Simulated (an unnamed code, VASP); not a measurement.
# Cu2O (Cuprite): VASP beside the unnamed code

One calculation is typed for both programs; each brings its own data sets. How far apart do they land? The cell is taken from a series of runs on this material, whose earlier steps may have relaxed, scaled, displaced or heated it; both programs get it as it stands.

Calculated with the unnamed code; plane waves, with VASP 6.6.1 beside it; LDA.

## Step 1: Set-up

Symmetry: Pn-3m, No. 224, cubic system. Conventional cell: a = 4.167 Å, b = 4.167 Å, c = 4.167 Å, α = 90.00°, β = 90.00°, γ = 90.00°. Cu has 2 O at 1.80 Å nearest. Nearest to O lie 4 Cu at 1.80 Å. Farther neighbours and most contacts between anions are not listed.

As a file:

```xyz
6
Lattice="4.1666 0.0000 0.0000 0.0000 4.1666 0.0000 0.0000 0.0000 4.1666" Properties=species:S:1:pos:R:3 pbc="T T T"
Cu    1.0417    1.0417    1.0417
Cu    1.0417    3.1250    3.1250
Cu    3.1250    3.1250    1.0417
Cu    3.1250    1.0417    3.1250
O     0.0000    0.0000    0.0000
O     2.0833    2.0833    2.0833
```

## Step 2: VASP: zone-centre phonons, LDA

Second derivatives magnify differences that forces hide, and they need a tight electronic threshold.

Lines of VASP's logs that name or quote its potential files are left out.

Input file INCAR:

```
SYSTEM = Cu2O
PREC = Accurate
ENCUT = 600
EDIFF = 1E-08
NELM = 120
ISMEAR = 0
SIGMA = 0.01
LREAL = .FALSE.
ALGO = Normal
GGA = CA
NBANDS = 34
LASPH = .TRUE.
LORBIT = 11
LWAVE = .FALSE.
LCHARG = .FALSE.
ISIF = 2
IBRION = 8
LEPSILON = .TRUE.
GGA_COMPAT = .FALSE.
EFERMI = MIDGAP
KPAR = 2
```

Input file POSCAR:

```
Cu2O
1.0
    4.1666295967      0.0000000000      0.0000000000
    0.0000000000      4.1666295967      0.0000000000
    0.0000000000      0.0000000000      4.1666295967
Cu O
4 2
Direct
    0.2500000000      0.2500000000      0.2500000000
    0.2500000000      0.7500000000      0.7500000000
    0.7500000000      0.7500000000      0.2500000000
    0.7500000000      0.2500000000      0.7500000000
    0.0000000000      0.0000000000      0.0000000000
    0.5000000000      0.5000000000      0.5000000000
```

Input file KPOINTS:

```
Automatic mesh
0
Gamma
6 6 6
0 0 0
```

PAW data sets: Cu and O (LDA family, release 64).

Command:

```bash
$ mpirun -np 2 vasp_std
```

Numbers of over 12 decimals in the logs are rounded to 6 here.

Output:

```text
[banner, memory and clock lines left out]
running    2 mpi-ranks, on    1 nodes
 distrk:  each k-point on    1 cores,    2 groups
 distr:  one band on    1 cores,    1 groups

 POSCAR found type information on POSCAR CuO
 POSCAR found :  2 types and       6 ions
 LDA part: xc-table for (Slater(with rela. corr.)+CA(PZ))
 , standard interpolation
 POSCAR, INCAR and KPOINTS ok, starting setup
 FFT: planning ... GRIDC
 FFT: planning ... GRID_SOFT
 FFT: planning ... GRID
 WAVECAR not read
 entering main loop
       N       E                     dE             d eps       ncg     rms          rms(c)
DAV:   1     0.553847498979E+03    0.55385E+03   -0.27798E+04  1368   0.298E+03
DAV:   2     0.607964316916E+02   -0.49305E+03   -0.47784E+03  1362   0.509E+02
DAV:   3    -0.319458062032E+02   -0.92742E+02   -0.89430E+02  1898   0.243E+02
DAV:   4    -0.388070087655E+02   -0.68612E+01   -0.67369E+01  2054   0.726E+01
DAV:   5    -0.389000681210E+02   -0.93059E-01   -0.92890E-01  2018   0.102E+01    0.190E+01
DAV:   6    -0.359448633571E+02    0.29552E+01   -0.64063E+01  1844   0.159E+02    0.123E+01
DAV:   7    -0.325772982249E+02    0.33676E+01   -0.15744E+01  1772   0.991E+01    0.319E+00
DAV:   8    -0.326500880191E+02   -0.72790E-01   -0.18034E+00  1886   0.909E+00    0.164E+00
DAV:   9    -0.326058413294E+02    0.44247E-01   -0.82087E-02  1912   0.436E+00    0.654E-01
DAV:  10    -0.325994327104E+02    0.64086E-02   -0.41377E-02  1874   0.358E+00    0.271E-01
DAV:  11    -0.325980306090E+02    0.14021E-02   -0.77593E-03  2138   0.108E+00    0.669E-02
DAV:  12    -0.325979642661E+02    0.66343E-04   -0.87824E-04  1852   0.321E-01    0.242E-02
DAV:  13    -0.325979725887E+02   -0.83226E-05   -0.16906E-04  1782   0.181E-01    0.133E-02
DAV:  14    -0.325979696830E+02    0.29056E-05   -0.20160E-05  1862   0.101E-01    0.421E-03
DAV:  15    -0.325979694926E+02    0.19045E-06   -0.13227E-06  2076   0.152E-02    0.246E-03
DAV:  16    -0.325979694229E+02    0.69696E-07   -0.30282E-07  1796   0.406E-03    0.750E-04
DAV:  17    -0.325979694160E+02    0.68667E-08   -0.33607E-08  1102   0.205E-03
   1 F= -.32597969E+02 E0= -.32597969E+02  d E =0.000000E+00
 Linear response reoptimize wavefunctions to high precision
DAV:   1    -0.325979694167E+02   -0.74579E-09   -0.32550E-08  1698   0.149E-03
DAV:   2    -0.325979694169E+02   -0.19372E-09   -0.12165E-09   774   0.369E-04
DAV:   3    -0.325979694170E+02   -0.10368E-09   -0.19598E-10   780   0.129E-04
 Linear response G [H, r] |phi>, progress :
  Direction:   1
       N       E                     dE             d eps       ncg     rms
RMM:   1    -0.157085212240E+03   -0.15709E+03   -0.56252E+02  1909   0.453E+02
RMM:   2    -0.153482289996E+03    0.36029E+01   -0.22891E+01  1706   0.890E+01
RMM:   3    -0.158452855794E+03   -0.49706E+01   -0.21384E+01  2107   0.338E+01
RMM:   4    -0.159063298992E+03   -0.61044E+00   -0.15679E+00  2082   0.694E+00
RMM:   5    -0.159104574826E+03   -0.41276E-01   -0.18075E-01  2154   0.209E+00
RMM:   6    -0.159109398723E+03   -0.48239E-02   -0.22260E-02  2220   0.581E-01
RMM:   7    -0.159110317350E+03   -0.91863E-03   -0.36051E-03  2209   0.195E-01
RMM:   8    -0.159110441008E+03   -0.12366E-03   -0.39218E-04  2219   0.767E-02
RMM:   9    -0.159110461113E+03   -0.20105E-04    0.85390E-05  2184   0.365E-02
RMM:  10    -0.159110474830E+03   -0.13717E-04    0.89144E-05  2124   0.239E-02
RMM:  11    -0.159110470107E+03    0.47232E-05    0.15734E-04  2050   0.186E-02
RMM:  12    -0.159110477671E+03   -0.75641E-05    0.87216E-05  1795   0.179E-02
RMM:  13    -0.159110469535E+03    0.81365E-05    0.16897E-04  1724   0.173E-02
RMM:  14    -0.159110477777E+03   -0.82422E-05    0.87500E-05  1715   0.182E-02
 Linear response G [H, r] |phi>, progress :
  Direction:   2
       N       E                     dE             d eps       ncg     rms
RMM:   1    -0.157141548799E+03   -0.15714E+03   -0.56474E+02  1973   0.453E+02
RMM:   2    -0.156365635289E+03    0.77591E+00   -0.24044E+01  1708   0.861E+01
RMM:   3    -0.160877016809E+03   -0.45114E+01   -0.20472E+01  2133   0.336E+01
RMM:   4    -0.161523441194E+03   -0.64642E+00   -0.16384E+00  2060   0.713E+00
RMM:   5    -0.161565372920E+03   -0.41932E-01   -0.19190E-01  2166   0.225E+00
RMM:   6    -0.161570200151E+03   -0.48272E-02   -0.24129E-02  2238   0.615E-01
RMM:   7    -0.161571180730E+03   -0.98058E-03   -0.44167E-03  2229   0.206E-01
RMM:   8    -0.161571308685E+03   -0.12796E-03   -0.11806E-03  2246   0.787E-02
RMM:   9    -0.161571355404E+03   -0.46719E-04   -0.84594E-04  2222   0.369E-02
RMM:  10    -0.161571315102E+03    0.40301E-04   -0.29778E-04  2140   0.220E-02
RMM:  11    -0.161571338558E+03   -0.23456E-04   -0.50583E-04  2101   0.172E-02
RMM:  12    -0.161571339501E+03   -0.94227E-06   -0.50913E-04  1877   0.157E-02
RMM:  13    -0.161571338083E+03    0.14177E-05   -0.49375E-04  1752   0.155E-02
RMM:  14    -0.161571342019E+03   -0.39357E-05   -0.53283E-04  1744   0.154E-02
[...]
RMM:   7    -0.257797356790E+01   -0.41355E-03   -0.54617E-04  2036   0.108E-01
RMM:   8    -0.257801780575E+01   -0.44238E-04   -0.45189E-05  1901   0.296E-02
RMM:   9    -0.257802249511E+01   -0.46894E-05   -0.10698E-05  1853   0.911E-03
RMM:  10    -0.257802277563E+01   -0.28052E-06   -0.74833E-07  1789   0.269E-03
[...]
RMM:   9    -0.208541170489E+01    0.31856E-05   -0.30762E-05  4297   0.283E-02    0.200E-03
RMM:  10    -0.208535523055E+01    0.56474E-04   -0.32175E-06  4336   0.899E-03    0.110E-03
RMM:  11    -0.208535937773E+01   -0.41472E-05   -0.62690E-07  4427   0.290E-03    0.415E-04
RMM:  12    -0.208535433046E+01    0.50473E-05   -0.36205E-07  4207   0.150E-03    0.762E-05
RMM:  13    -0.208535838288E+01   -0.40524E-05   -0.39746E-07  4463   0.104E-03    0.318E-05
RMM:  14    -0.208535812923E+01    0.25365E-06   -0.36254E-07  3794   0.922E-04    0.171E-05
RMM:  15    -0.208535792787E+01    0.20136E-06   -0.36415E-07  2786   0.921E-04    0.713E-06
 change of polarisation eV/A/(eV/A) component  2 :    -0.319     4.063    -0.219
 dielectric tensor                  component  2 :    -0.798    11.163    -0.547
 Linear response to external field, progress :
  Direction:   3
       N       E                     dE             d eps       ncg     rms          rms(c)
RMM:   1    -0.105016111441E+01   -0.10502E+01   -0.62925E+00  3027   0.367E+01
RMM:   2    -0.187986313532E+01   -0.82970E+00    0.17322E+00  3408   0.728E+00    0.150E+00
RMM:   3    -0.200342427871E+01   -0.12356E+00    0.42759E-01  3479   0.380E+00    0.846E-01
RMM:   4    -0.207605323183E+01   -0.72629E-01   -0.27628E-02  3869   0.237E+00    0.963E-02
RMM:   5    -0.208113323875E+01   -0.50800E-02    0.30466E-03  3880   0.102E+00    0.676E-02
RMM:   6    -0.208321256267E+01   -0.20793E-02   -0.37486E-04  3688   0.496E-01    0.361E-02
RMM:   7    -0.208490502500E+01   -0.16925E-02   -0.44991E-04  3668   0.247E-01    0.113E-02
RMM:   8    -0.208541600681E+01   -0.51098E-03   -0.33092E-04  4296   0.109E-01    0.820E-03
RMM:   9    -0.208541030264E+01    0.57042E-05   -0.31542E-05  4302   0.286E-02    0.204E-03
RMM:  10    -0.208535541709E+01    0.54886E-04   -0.30626E-06  4305   0.914E-03    0.112E-03
RMM:  11    -0.208535842643E+01   -0.30093E-05   -0.60119E-07  4424   0.294E-03    0.439E-04
RMM:  12    -0.208535293158E+01    0.54949E-05   -0.39913E-07  4177   0.153E-03    0.782E-05
RMM:  13    -0.208535669929E+01   -0.37677E-05   -0.34241E-07  4460   0.102E-03    0.301E-05
RMM:  14    -0.208535678626E+01   -0.86969E-07   -0.35319E-07  3869   0.910E-04    0.165E-05
RMM:  15    -0.208535664668E+01    0.13958E-06   -0.37530E-07  2780   0.895E-04    0.758E-06
 change of polarisation eV/A/(eV/A) component  3 :    -0.218    -0.320     4.063
 dielectric tensor                  component  3 :    -0.546    -0.800    11.163
 Linear response DOF=           2
 Linear response progress:
  Degree of freedom:   1/  2
       N       E                     dE             d eps       ncg     rms          rms(c)
RMM:   1    -0.249531927842E+00   -0.24953E+00   -0.35793E-01  7113   0.766E+00
RMM:   2    -0.243699117656E+00    0.58328E-02   -0.12694E-02  5831   0.146E+00    0.160E-01
RMM:   3    -0.244360132104E+00   -0.66101E-03   -0.39020E-03  6975   0.415E-01    0.102E-01
RMM:   4    -0.244658064747E+00   -0.29793E-03   -0.42223E-04  6936   0.145E-01    0.123E-02
RMM:   5    -0.244630895702E+00    0.27169E-04   -0.40148E-05  7138   0.310E-02    0.652E-03
RMM:   6    -0.244635839624E+00   -0.49439E-05    0.10783E-06  6147   0.125E-02    0.300E-03
RMM:   7    -0.244635409594E+00    0.43003E-06   -0.48836E-07  6111   0.970E-03    0.105E-03
RMM:   8    -0.244632665450E+00    0.27441E-05   -0.61122E-07  7287   0.392E-03    0.426E-04
RMM:   9    -0.244629912818E+00    0.27526E-05    0.31526E-07  7249   0.148E-03    0.331E-04
RMM:  10    -0.244628731180E+00    0.11816E-05    0.10687E-07  6852   0.614E-04    0.613E-05
RMM:  11    -0.244628535418E+00    0.19576E-06    0.48197E-07  6892   0.431E-04    0.502E-05
RMM:  12    -0.244628546172E+00   -0.10754E-07   -0.52978E-07  6951   0.354E-04    0.270E-05
RMM:  13    -0.244628528825E+00    0.17347E-07   -0.33007E-07  7649   0.319E-04    0.144E-05
RMM:  14    -0.244628513119E+00    0.15705E-07   -0.24184E-07  8301   0.310E-04    0.465E-06
RMM:  15    -0.244628495418E+00    0.17701E-07   -0.22105E-07  8521   0.293E-04    0.362E-06
RMM:  16    -0.244628485411E+00    0.10007E-07   -0.93523E-08  8648   0.291E-04    0.514E-07
RMM:  17    -0.244628482785E+00    0.26263E-08   -0.76609E-08  8743   0.288E-04    0.280E-07
 first order change of Fermi-energy   0.95121E-04
 force on displaced ion       1 direction 1 : -11.458  -9.828  -9.828
 Born effective charge ion    1 direction 1 :   0.899   0.363   0.363
 Linear response progress:
  Degree of freedom:   2/  2
       N       E                     dE             d eps       ncg     rms          rms(c)
RMM:   1    -0.388324247866E+00   -0.38832E+00    0.24820E-01  7243   0.532E+00
RMM:   2    -0.357498522460E+00    0.30826E-01   -0.28622E-02  4174   0.206E+00    0.148E-01
RMM:   3    -0.359738068872E+00   -0.22395E-02   -0.88418E-03  5199   0.591E-01    0.714E-02
RMM:   4    -0.360360111163E+00   -0.62204E-03   -0.10279E-03  4463   0.350E-01    0.860E-02
RMM:   5    -0.360967353739E+00   -0.60724E-03   -0.35740E-04  4457   0.205E-01    0.169E-02
RMM:   6    -0.360996134537E+00   -0.28781E-04   -0.13251E-04  5635   0.634E-02    0.689E-03
RMM:   7    -0.360952834506E+00    0.43300E-04   -0.59710E-06  5101   0.158E-02    0.457E-03
RMM:   8    -0.360957591496E+00   -0.47570E-05   -0.14512E-06  5685   0.723E-03    0.910E-04
RMM:   9    -0.360953248000E+00    0.43435E-05   -0.58406E-07  5384   0.252E-03    0.340E-04
RMM:  10    -0.360950419769E+00    0.28282E-05   -0.97927E-07  5685   0.138E-03    0.119E-04
RMM:  11    -0.360950478333E+00   -0.58564E-07   -0.11846E-06  5009   0.668E-04    0.857E-05
RMM:  12    -0.360951103551E+00   -0.62522E-06   -0.94718E-07  5783   0.564E-04    0.205E-05
RMM:  13    -0.360951181698E+00   -0.78146E-07   -0.83440E-07  5767   0.433E-04    0.203E-05
RMM:  14    -0.360951121581E+00    0.60117E-07   -0.93738E-07  6133   0.410E-04    0.517E-06
RMM:  15    -0.360951066087E+00    0.55494E-07   -0.94684E-07  6359   0.409E-04    0.883E-07
RMM:  16    -0.360951063654E+00    0.24335E-08   -0.91456E-07  6460   0.398E-04    0.523E-07
RMM:  17    -0.360951062525E+00    0.11290E-08   -0.90543E-07  5335   0.400E-04    0.168E-07
RMM:  18    -0.360951062506E+00    0.19122E-10   -0.90999E-07  5120   0.400E-04    0.393E-08
 first order change of Fermi-energy   0.16305E-03
 force on displaced ion       5 direction 1 : -20.597  -0.000   0.000
 Born effective charge ion    5 direction 1 :  -1.821   0.000   0.000
 Born effective charges drift removed
 Linear response finished
```

## Rerun: too coarse a k mesh for the dielectric tensor

The dielectric tensor of VASP's phonon run in step 2 comes from a 6×6×6 mesh. It converges far more slowly with the k mesh than the energy does, because the transitions with the least energy weigh most and often lie in a small part of the zone. VASP doesn't warn of that, so only denser meshes can show it.

The rerun has a denser mesh (without the modes, to save time). Changes to INCAR:

```diff
-IBRION = 8
-KPAR = 2
+KPAR = 4
```

KPOINTS:

```
Automatic mesh
0
Gamma
24 24 24
0 0 0
```

KPAR shares the k points among the ranks and VASP rounds the bands to 40 for these ranks. The runs of the test:

| run | k mesh | ε∞ xx |
| --- | --- | --- |
| first run | 6×6×6 | 11.163 |
| the same again | 6×6×6 | 11.163 |
| test | 9×9×9 | 10.081 |
| test | 12×12×12 | 9.810 |
| test | 18×18×18 | 9.695 |
| rerun | 24×24×24 | 9.680 |

The last step of the series changes these results by at most 0.015 in ε∞, which is about how well the rerun is converged in this setting. The first run was on 2 MPI ranks of Intel Xeon Platinum 8488C (Sapphire Rapids), shared host. The new runs used another build of VASP 6.6.1, on 32 MPI ranks of AMD EPYC (Zen 3) in a virtual machine, shared host.

ε∞ xx goes from 11.163 to 9.680 (-13.3 %). These values supersede the first ones. Other numbers and conclusions above still rest on the first settings, and may be off too.

(Continued in part 2 of 3.)

[Lines on the potential files, build, host, timing and source positions are cut from VASP's logs without a mark.]

[Logs are printed without paths, hosts, clocks, repeated set-up lines and the standing remarks that a program may print on its own settings, such as how far it seeks lower states.]

[Hosts, paths, dates, database ids (printed as entryN), source tags and the programs' standing remarks are cut or masked in the printed files.]

[VASP runs that did not converge can be left out without a line of their own.]
